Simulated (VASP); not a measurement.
# HfO2 (Fm-3m) in VASP: G0W0 quasiparticle levels with PBE

Aim: the G0W0 quasiparticle levels of HfO2 with PBE.

Program: VASP 6.6.1. These are calculated values, not measurements. Logs are shortened: lines on timing, memory, paths and dates and some standing lists are left out, and cuts for length are marked.

## Step 1: The cell of the first run

Symmetry: Fm-3m, No. 225, cubic system. Conventional cell: a = 5.058 Å, b = 5.058 Å, c = 5.058 Å, α = 90.00°, β = 90.00°, γ = 90.00°. Within 2.9 Å of Hf (site symmetry m-3m) lie 8 O at 2.19 Å. Within 2.9 Å of O (site symmetry -43m) lie 4 Hf at 2.19 Å and 6 O at 2.53 Å.

## Step 2: G0W0 quasiparticle levels, PBE

POSCAR

```
HfO2
1.0
    0.0000000000      2.5291823193      2.5291823193
    2.5291823193      0.0000000000      2.5291823193
    2.5291823193      2.5291823193      0.0000000000
Hf O
1 2
Direct
    0.0000000000      0.0000000000      0.0000000000
    0.2500000000      0.2500000000      0.2500000000
    0.7500000000      0.7500000000      0.7500000000
```

INCAR.step1

```
PREC = Accurate
ENCUT = 500
EDIFF = 1E-8
ISMEAR = 0
SIGMA = 0.01
LREAL = F
LASPH = T
NELM = 100
ALGO = Normal
LWAVE = T
LCHARG = F
GGA = PE
```

INCAR.step2

```
PREC = Accurate
ENCUT = 500
EDIFF = 1E-8
ISMEAR = 0
SIGMA = 0.01
LREAL = F
LASPH = T
NELM = 1
ALGO = Exact
LWAVE = T
LCHARG = F
GGA = PE
NBANDS = 64
LOPTICS = T
ISTART = 1
```

INCAR.step3

```
PREC = Accurate
ENCUT = 500
EDIFF = 1E-8
ISMEAR = 0
SIGMA = 0.01
LREAL = F
LASPH = T
ALGO = EVGW0
LWAVE = F
LCHARG = F
GGA = PE
NELMGW = 1
NBANDS = 64
ENCUTGW = 80.0
NOMEGA = 48
PRECFOCK = Fast
ISTART = 1
NBANDSGW = 20
```

KPOINTS

```
Automatic mesh
0
Gamma
  6 6 6
```

Potentials or basis: VASP PAW PBE potentials, release 64 (Hf_sv_GW, O_GW).

Started as:

```
cat potpaw_PBE.64/Hf_sv_GW/POTCAR potpaw_PBE.64/O_GW/POTCAR > POTCAR
cp INCAR.step1 INCAR
mpirun -np 1 vasp_std > vasp.out
cp INCAR.step2 INCAR
mpirun -np 1 vasp_std > vasp.out
cp INCAR.step3 INCAR
mpirun -np 1 vasp_std > vasp.out
```

OUTCAR:

```text
PREC = Accurate
   ENCUT = 500
   EDIFF = 1E-8
   ISMEAR = 0
   LREAL = F
   LASPH = T
   GGA = PE
   NELMGW = 1
   ENCUTGW = 80.0
   PRECFOCK = Fast
   ISTART = 1

 ion  position               nearest neighbor table
   1  0.000  0.000  0.000-   3 2.19   3 2.19   3 2.19   2 2.19   2 2.19   2 2.19   3 2.19   2 2.19

   2  0.250  0.250  0.250-   1 2.19   1 2.19   1 2.19   1 2.19
   3  0.750  0.750  0.750-   1 2.19   1 2.19   1 2.19   1 2.19

  LATTYP: Found a face centered cubic cell.
 ALAT       =     5.0583646386

  Lattice vectors:

 A1 = (   0.0000000000,   2.5291823193,   2.5291823193)
 A2 = (   2.5291823193,   0.0000000000,   2.5291823193)
 A3 = (   2.5291823193,   2.5291823193,   0.0000000000)

Analysis of symmetry for initial positions (statically):
=====================================================================
 Subroutine PRICEL returns:
 Original cell was already a primitive cell.

 Routine SETGRP: Setting up the symmetry group for a
 face centered cubic supercell.

 Subroutine GETGRP returns: Found 48 space group operations
 (whereof 48 operations were pure point group operations)
 out of a pool of 48 trial point group operations.

The static configuration has the point symmetry O_h .

Analysis of symmetry for dynamics (positions and initial velocities):
=====================================================================
 Subroutine PRICEL returns:
 Original cell was already a primitive cell.

 Routine SETGRP: Setting up the symmetry group for a
 face centered cubic supercell.

 Subroutine GETGRP returns: Found 48 space group operations
 (whereof 48 operations were pure point group operations)
 out of a pool of 48 trial point group operations.

The dynamic configuration has the point symmetry O_h .

 Subroutine INISYM returns: Found 48 space group operations
 (whereof 48 operations are pure point group operations),
 and found     1 'primitive' translations

----------------------------------------------------------------------------------------

                                     Primitive cell

  volume of cell :      32.3572

  direct lattice vectors                    reciprocal lattice vectors
     0.000000000  2.529182319  2.529182319    -0.197692351  0.197692351  0.197692351
     2.529182319  0.000000000  2.529182319     0.197692351 -0.197692351  0.197692351
     2.529182319  2.529182319  0.000000000     0.197692351  0.197692351 -0.197692351

  length of vectors
     3.576803938  3.576803938  3.576803938     0.342413197  0.342413197  0.342413197

  position of ions in fractional coordinates (direct lattice)
     0.000000000  0.000000000  0.000000000
     0.250000000  0.250000000  0.250000000
     0.750000000  0.750000000  0.750000000

  ion indices of the primitive-cell ions
   primitive index   ion index
                 1           1
                 2           2
                 3           3

----------------------------------------------------------------------------------------

 KPOINTS: Automatic mesh

Automatic generation of k-mesh.
 Grid dimensions read from file:
 generate k-points for:    6    6    6

 Generating k-lattice:

  Cartesian coordinates                     Fractional coordinates (reciprocal lattice)
    -0.032948725  0.032948725  0.032948725     0.166666667  0.000000000  0.000000000
     0.032948725 -0.032948725  0.032948725     0.000000000  0.166666667  0.000000000
     0.032948725  0.032948725 -0.032948725     0.000000000  0.000000000  0.166666667

  Length of vectors
     0.057068866  0.057068866  0.057068866

  Shift w.r.t. Gamma in fractional coordinates (k-lattice)
     0.000000000  0.000000000  0.000000000

 Subroutine IBZKPT returns following result:
 ===========================================

 Found     16 irreducible k-points:

 Following reciprocal coordinates:
            Coordinates               Weight
  0.000000  0.000000  0.000000      1.000000
  0.166667  0.000000  0.000000      8.000000
  0.333333  0.000000  0.000000      8.000000
  0.500000  0.000000  0.000000      4.000000
  0.166667  0.166667  0.000000      6.000000
  0.333333  0.166667  0.000000     24.000000
[... 8 lines left out ...]
 -0.333333  0.333333  0.166667     24.000000
 -0.333333  0.500000  0.166667     12.000000
   k-points           NKPTS =     16   k-points in BZ     NKDIM =    216   number of bands    NBANDS=     64
   number of dos      NEDOS =    301   number of ions     NIONS =      3
   total plane-waves  NPLWV =  21952
   dimension x,y,z NGX =    28 NGY =   28 NGZ =   28
   dimension x,y,z NGXF=    56 NGYF=   56 NGZF=   56
   ions per type =               1   2
   NGX,Y,Z   is equivalent  to a cutoff of  13.01, 13.01, 13.01 a.u.
   NGXF,Y,Z  is equivalent  to a cutoff of  26.03, 26.03, 26.03 a.u.
 SYSTEM =  unknown system
   PREC   = accura    normal or accurate (medium, high low for compatibility)
   ISTART =      1    job   : 0-new  1-cont  2-samecut
   ICHARG =      0    charge: 1-file 2-atom 10-const
   ISPIN  =      1    spin polarized calculation?
   LNONCOLLINEAR =      F non collinear calculations
   LSORBIT =      F    spin-orbit coupling
   LASPH  =      T    aspherical Exc in radial PAW
   ENCUT  =  500.0 eV  36.75 Ry    6.06 a.u.   6.52  6.52  6.52*2*pi/ulx,y,z
   NELM   =     60;   NELMIN=  2; NELMDL=  0     # of ELM steps
   EDIFF  = 0.1E-07   stopping-criterion for ELM
   LREAL  =      F    real-space projection
   EDIFFG = 0.1E-06   stopping-criterion for IOM
   NSW    =      0    number of steps for IOM
   IBRION =     -1    ionic relax: 0-MD 1-quasi-New 2-CG
   NFREE  =      0    steps in history (QN), initial steepest desc. (CG)
   ISIF   =      0    stress and relaxation
   ISYM   =      3    0-nonsym 1-usesym 2-fastsym
   POTIM  = 0.5000    time-step for ionic-motion
   TEBEG  =    0.0;   TEEND  =   0.0 temperature during run
   PSTRESS=    0.0 pullay stress
   NELECT =      24.0000    total number of electrons
   NUPDOWN=      -1.0000    fix difference up-down
   EMIN   =  10.00;   EMAX   =-10.00  energy-range for DOS
   EFERMI =   0.00;   METHOD = LEGACY
   ISMEAR =     0;   SIGMA  =   0.01  broadening in eV -4-tet -1-fermi 0-gaus
   EFERMI_NEDOS =   21; number of points for ismear=-14 and -15
   IALGO  =     38    algorithm
   IMIX   =      4    mixing-type and parameters
     AMIX     =   0.40;   BMIX     =  1.00
     AMIX_MAG =   1.60;   BMIX_MAG =  1.00
  volume/ion in A,a.u.               =      10.79        72.79
  Fermi-wavevector in a.u.,A,eV,Ry     =   1.481910  2.800403 29.879166  2.196057
  Thomas-Fermi vector in A             =   2.595761
   LORBIT       =      0    0 simple, 1 ext, 2 COOP (PROOUT), +10 PAW based schemes
   GGA     = PE    functional components
   LHFCALC =     T    Hartree Fock is set to
   PRECFOCK=fast      Normal, Fast or Accurate (Low or Medium for compatibility)
   ENCUT4O =  -1.0   cutoff for four orbital integrals eV
   NKREDX  =     1    reduce k-point grid by
   NKREDY  =     1    reduce k-point grid by
   NKREDZ  =     1    reduce k-point grid by
   AEXX    =    1.0000 exact exchange contribution
   HFSCREEN=    0.0000 screening length (either q_TF or 0.3 A-1)
   HFSCREENC=   0.0000 screening length for correlation (either q_TF or 0.3 A-1)
   ENCUTFOCK=  -1.0 apply spherical cutoff to Coloumb kernel
   IVDW    =     0    specifies the selected vdW correction
   LEPSILON=     F    determine dielectric tensor
   LRPA    =     F    only Hartree local field effects (RPA)
   LRPAFORCE           =     F    calculate RPA forces
   ENCUTGW             =  80.0    cutoff for response function in eV
   ENCUTGWSOFT         =  64.0    soft cutoff for Coulomb kernel in GW response function in eV
   ENCUTLF             =  -1.0    cutoff for local field effects
   NELMGW              =     1    number of iterations in solving QP/BSE equation
   NELMHF              =     1    number of iterations in the inner HF iteration
   NKREDLFX            =     1    NKREDLFY  =   1   NKREDLFZ  =   1
 non-spin polarized calculation
 Gauss-broadening in eV      SIGMA  =   0.01
  energy-cutoff  :      500.00
  volume of cell :       32.36
 maximum number of plane-waves:       869
 NGX is ok and might be reduce to    28
  NGX = 16; NGY = 16; NGZ = 16
   NGX = 13   NGY = 13   NGZ = 13
 maximum number of plane-waves:        60
 NGX is ok and might be reduce to    14

 QP shifts <psi_nk| G(iteration)W_0 |psi_nk>: iteration 1
 for sc-GW calculations column KS-energies equals QP-energies in previous step
 and V_xc(KS)=  KS-energies - (<T + V_ion + V_H > + <T+V_H+V_ion>^1  + <V_x>^1)

 k-point   1 :       0.0000    0.0000    0.0000
  band No.  KS-energies  QP-energies   sigma(KS)   V_xc(KS)     V^pw_x(r,r')   Z            occupation Imag(sigma)

      1     -54.0972     -55.6873     -23.1726     -20.6397     -35.0653       0.6278       2.0000       1.9010
      2     -22.5631     -24.6447     -22.0158     -19.3340     -28.0452       0.7762       2.0000       0.6604
      3     -22.5631     -24.6447     -22.0158     -19.3340     -28.0452       0.7762       2.0000       0.6604
      4     -22.5631     -24.6447     -22.0158     -19.3340     -28.0452       0.7762       2.0000       0.6604
      5     -11.7556     -13.6375     -21.1794     -18.5346     -30.3601       0.7115       2.0000       1.4697
      6      -8.6494     -10.5755     -23.3186     -20.7254     -32.0618       0.7428       2.0000       1.2158
[... 12 lines left out ...]
     19      21.2478      22.0765      -9.2476     -10.2400      -4.3020       0.8350       0.0000      -0.4412
     20      21.2478      22.0765      -9.2476     -10.2400      -4.3020       0.8350       0.0000      -0.4412

 k-point   2 :       0.1667    0.0000    0.0000
  band No.  KS-energies  QP-energies   sigma(KS)   V_xc(KS)     V^pw_x(r,r')   Z            occupation Imag(sigma)

      1     -54.0936     -55.6895     -23.1775     -20.6420     -35.0651       0.6294       2.0000       1.9029
      2     -22.6819     -24.7420     -21.9323     -19.2486     -28.0879       0.7676       2.0000       0.7285
      3     -22.5757     -24.6609     -22.0121     -19.3253     -28.0504       0.7761       2.0000       0.6685
      4     -22.5757     -24.6609     -22.0121     -19.3253     -28.0504       0.7761       2.0000       0.6685
      5     -11.3945     -13.2899     -21.4192     -18.7714     -30.4499       0.7159       2.0000       1.4167
      6      -8.9462     -10.8687     -23.0686     -20.4747     -31.8346       0.7412       2.0000       1.2390
[... 12 lines left out ...]
     19      20.4561      21.3310     -10.7407     -11.8041      -5.7082       0.8227       0.0000      -0.4943
     20      22.1766      23.1195      -9.6040     -10.7396      -4.5314       0.8304       0.0000      -0.5129
[... 294 lines left out ...]
      3     -22.8070     -24.8666     -21.8605     -19.1700     -28.1372       0.7655       2.0000       0.7985
      4     -22.6636     -24.7553     -21.9750     -19.2584     -28.0764       0.7700       2.0000       0.7217
      5      -9.9660     -11.8628     -22.4305     -19.8264     -31.1824       0.7284       2.0000       1.2760
      6      -9.6767     -11.5905     -22.6634     -20.0608     -31.2911       0.7354       2.0000       1.2339
[... 12 lines left out ...]
     19      20.6828      21.6343     -13.0509     -14.2190      -7.8880       0.8145       0.0000      -0.5432
     20      23.9366      25.1716     -11.4274     -12.9371      -5.9128       0.8181       0.0000      -0.6956

 k-point  16 :      -0.3333    0.5000    0.1667
  band No.  KS-energies  QP-energies   sigma(KS)   V_xc(KS)     V^pw_x(r,r')   Z            occupation Imag(sigma)

      1     -54.0781     -55.7228     -23.1992     -20.6530     -35.0637       0.6460       2.0000       1.9105
      2     -22.9546     -24.9881     -21.7489     -19.0810     -28.1933       0.7622       2.0000       0.8756
      3     -22.7802     -24.8537     -21.8893     -19.1830     -28.1229       0.7662       2.0000       0.7862
      4     -22.6922     -24.7850     -21.9606     -19.2343     -28.0806       0.7676       2.0000       0.7389
      5      -9.8898     -11.7807     -22.4837     -19.8892     -31.2917       0.7288       2.0000       1.2815
      6      -9.6600     -11.5852     -22.7100     -20.1036     -31.2572       0.7387       2.0000       1.2144
[... 12 lines left out ...]
     19      21.4011      22.3578     -13.0783     -14.2510      -7.7630       0.8158       0.0000      -0.6327
     20      21.8716      23.1065     -11.5882     -13.0990      -6.3305       0.8174       0.0000      -0.5580
```

Wall time 7.6 min (1 thread of AMD EPYC 9R45 (Zen 5), shared host); peak memory 0.41 GiB.

What came out:

| Quantity | Value |
| --- | --- |
| Quasiparticle gap | 5.06 eV |
| Least direct quasiparticle gap | 5.06 eV |
| Band gap of the starting levels on the mesh | 3.81 eV |
| Least direct gap of the starting levels on the mesh | 3.81 eV |

Caveat: screening cutoff and mesh are small and nothing is extrapolated, so the quasiparticle values aren't converged; spin-orbit coupling is left out, which moves the levels of the heavy elements.

A second look at the settings:

There is a fault in the input of the VASP run above. The frequency grid, with NOMEGA = 48 and OMEGAMAX left to VASP, is too coarse. By default VASP stretches the grid to reach the deepest valence level, and Hf_sv_GW holds deep semicore states, so few points are left for the transitions near the gap.

The run was repeated with these lines in the INCAR, and nothing else changed:

```
NOMEGA = 96
OMEGAMAX = 30
```

A third run, with NOMEGA = 192, tests whether that is enough.

|  | first run | second run | third run |
| --- | --- | --- | --- |
| quasiparticle gap (eV) | 5.06 | 4.96 | 4.95 |

The coarse grid made the gap 0.10 eV wider than the second run's. Refining further moves it by only 0.01 eV, so about 4.95 eV is the value to keep from these settings. The k mesh, the bands and the response cutoff are unchanged, so this says nothing about their convergence.

All runs used VASP 6.6.1, the later ones in a build with local bug fixes that don't change this comparison. The second took 16 min on one core of an Intel Xeon Platinum 8375C, on a shared host.
